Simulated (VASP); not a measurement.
Hf:

```
Hf
1.0
     4.69470    0.00000    0.00000
     0.00000    4.69470    0.00000
     0.00000    0.00000    4.69470
Hf
4
Direct
  0.03000 0.03000 0.03000
  0.47000 0.97000 0.53000
  0.53000 0.47000 0.97000
  0.97000 0.53000 0.47000
```

| Property | Result |
| --- | --- |
| Program | VASP 6.6.1 |
| Task | relaxation of cell and atoms |
| Functional | PBE |
| Potentials or basis | VASP PAW PBE potentials, release 64 (Hf_pv) |
| Cutoff | 600 eV |
| k mesh | 4 × 4 × 4 |
| Occupations | gaussian, width 0.1 eV |
| Spin | no spin polarisation |

At the start: pressure -9.6 GPa; volume 25.87 Å³/atom.

Q: How do energy, volume and symmetry change on relaxing?

A: Over 8 steps the energy falls by 294.1 meV/atom and the volume is 22.52 Å³/atom (-13.0 %); space group Fm-3m (No. 225, to 0.05 Å).

Step by step:
```tsv
step	energy change (eV)	largest force (eV/Å)	pressure (GPa)	volume (Å³)
1	0.0000	1.2354	-9.62	103.47
2	-0.3674	1.5485	12.77	81.91
3	-0.5746	1.4706	2.51	89.26
4	-0.9551	0.9544	2.39	88.48
5	-1.1473	0.0799	3.26	87.25
6	-1.1517	0.0346	3.06	87.40
7	-1.1300	0.0085	-3.89	93.80
8	-1.1765	0.0209	-0.03	90.07
```

Final structure:
```
CELL_PARAMETERS angstrom
4.48250 0.00000 0.00000
0.00000 4.48250 0.00000
0.00000 0.00000 4.48250
ATOMIC_POSITIONS crystal
Hf 0.00043 0.00043 0.00043
Hf 0.49957 0.99957 0.50043
Hf 0.50043 0.49957 0.99957
Hf 0.99957 0.50043 0.49957
```

Cost: the PBE cell relaxation behind this (4 atoms in its input) needed 2.8 min of wall time on one MPI rank of Intel Xeon Platinum 8375C (Ice Lake). Command: `mpirun -np 1 vasp_std > vasp.out`. The host was shared, so the time is rough.

Refining the calculation:

There is a warning in the output of the VASP run above:

```
Your highest band is occupied at some k-points! Unless you are
performing a calculation for an insulator or semiconductor, without
unoccupied bands, you have included TOO FEW BANDS!! Please increase
the parameter NBANDS in file INCAR to ensure that the highest band
is unoccupied at all k-points. It is always recommended to include
a few unoccupied bands to accelerate the convergence of
molecular-dynamics runs (even for insulators or semiconductors),
since the presence of unoccupied bands improves wavefunction
prediction and helps to suppress 'band-crossings'.
```

With 24 bands the highest one wasn't always empty. A run without an empty band can't tell whether further states should be occupied, and if they should, its results are off.

The run was repeated with this line in the INCAR, all else as before:

```
NBANDS = 34
```

The warning no longer appears.

|  | first run | second run |
| --- | --- | --- |
| relaxed volume per atom (Å³) | 22.52 | 22.52 |
| relaxed length of the first cell vector (Å) | 4.482 | 4.482 |

Here the values hardly move, which could only be known by checking.

Both runs used VASP 6.6.1, the later one in a build with local bug fixes. The second took 289 s on one core of an Intel Xeon Platinum 8375C, on a shared host.
